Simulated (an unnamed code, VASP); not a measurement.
**One calculation of GaRe4, two programs**

File INCAR:

```
PREC = Accurate ; ENCUT = 600
EDIFF = 1E-6 ; ISMEAR = 0
SIGMA = 0.1 ; LREAL = False
LASPH = True ; NELM = 60
ALGO = Normal ; ISIF = 3
LWAVE = False ; LCHARG = False
GGA = PE ; IBRION = 2
NSW = 90 ; EDIFFG = -0.04
```

File KPOINTS:

```
regular mesh
0
Gamma
  4 4 4
```

Contents of POSCAR:

```
GaRe4
1.0
   -2.7612073900      2.7612073900      2.7612073900
    2.7612073900     -2.7612073900      2.7612073900
    2.7612073900      2.7612073900     -2.7612073900
Ga Re
1 4
Direct
    0.0000000000      0.0000000000      0.0000000000
    0.0000000000      0.0000000000      0.5000000000
    0.0000000000      0.5000000000      0.0000000000
    0.5000000000      0.0000000000      0.0000000000
    0.5000000000      0.5000000000      0.5000000000
```

Input for the unnamed code:

```yaml
crystal:
  lattice:
    - [-2.76120739, 2.76120739, 2.76120739]
    - [2.76120739, -2.76120739, 2.76120739]
    - [2.76120739, 2.76120739, -2.76120739]
  atoms:
    - { symbol: Ga, position: [0.0, 0.0, 0.0] }
    - { symbol: Re, position: [0.0, 0.0, 0.5] }
    - { symbol: Re, position: [0.0, 0.5, 0.0] }
    - { symbol: Re, position: [0.5, 0.0, 0.0] }
    - { symbol: Re, position: [0.5, 0.5, 0.5] }
basis:
  ecutwfc: 420
kpoints:
  mp_grid: { grid: [4, 4, 4] }
hamiltonian:
  xc: pbe
scf:
  occupations: { method: gaussian, width: 0.1 }
  lower_state_search: "off"
output:
  forces: true
  stress: true
  eigenvalues: true
relax:
  adjacent_minimum: "off"
  f_tol: 0.04
  max_steps: 70
  cell: { stress_tol: 0.4 }
```

Change from the starting cell: species swapped into the MnGa4 type (Im-3m, No. 229).

Alike in both runs: task relaxation of cell and atoms; functional PBE; k mesh 4 × 4 × 4; occupations gaussian, width 0.1 eV; no spin polarisation.

|  | VASP | unnamed code |
| --- | --- | --- |
| version | VASP 6.6.1 | unnamed code |
| potentials or method | VASP PAW PBE potentials, release 64 (Ga_d, Re) | scalar-relativistic, plane waves, PAW |
| plane-wave cutoff (eV) | 600 | 420 |
| valence electrons in the cell | 41 | 73 |

```tsv
	VASP	unnamed code	unnamed code less VASP
gap on the k mesh at the Fermi level, each at its own relaxed structure (eV)	none	none	-
relaxed volume (Å³/atom)	17.62	17.61	-0.008
relaxed length of the cell vector where the two differ most in proportion (Å)	4.855	4.854	-0.0007
```

A gap of «none» marks a metal or a gap that the smearing closes. VASP's potentials hold 41 valence electrons a cell and the unnamed code's 73, so a difference there can come from the potentials and not from the codes.

The k mesh is coarse, so the values compare programs but aren't converged. Spin-orbit coupling is off throughout. Noted on VASP's run: too few bands were computed for a metal, which may touch its energy and stress.

Cost of the runs:

|  | unnamed code | VASP |
| --- | --- | --- |
| wall time | 11 s | not given |
| run on | 1 thread | 1 core |
| processor | Arm Neoverse V2 | Intel Xeon 6975P-C (Granite Rapids) |
| launch command | `dft run input.yaml --threads 1 --pin off --max-ram 2048MiB --backend cpu --events-out ev --progress --plain --runs-dir out` | `mpirun -np 1 vasp_std > vasp.out` |

Each run was timed once on a host shared with other jobs, which can slow it. The unnamed code's time covers its whole relaxation, of 5 steps. The unnamed code was a development build.

A closer look at the VASP input:

The output of the VASP run above holds a warning:

```
Your highest band is occupied at some k-points! Unless you are
performing a calculation for an insulator or semiconductor, without
unoccupied bands, you have included TOO FEW BANDS!! Please increase
the parameter NBANDS in file INCAR to ensure that the highest band
is unoccupied at all k-points. It is always recommended to include
a few unoccupied bands to accelerate the convergence of
molecular-dynamics runs (even for insulators or semiconductors),
since the presence of unoccupied bands improves wavefunction
prediction and helps to suppress 'band-crossings'.
```

With 24 bands the highest one wasn't always empty. A run without an empty band can't tell whether further states should be occupied, and if they should, its results are off.

The run was repeated with this line in the INCAR, all else as before:

```
NBANDS = 34
```

The warning no longer appears.

|  | first run | second run |
| --- | --- | --- |
| energy per atom, σ → 0 (eV) | -8.8422 | -8.8457 |
| relaxed volume per atom (Å³) | 17.62 | 17.61 |
| relaxed length of the first cell vector (Å) | 4.855 | 4.855 |

With the change the energy per atom falls by 0.0035 eV. As far as this setting goes, the second run's values are the better ones. The other settings and the input cell are as before, and weren't tested.

Both runs used VASP 6.6.1, the later one in a build with local bug fixes that don't change this comparison.
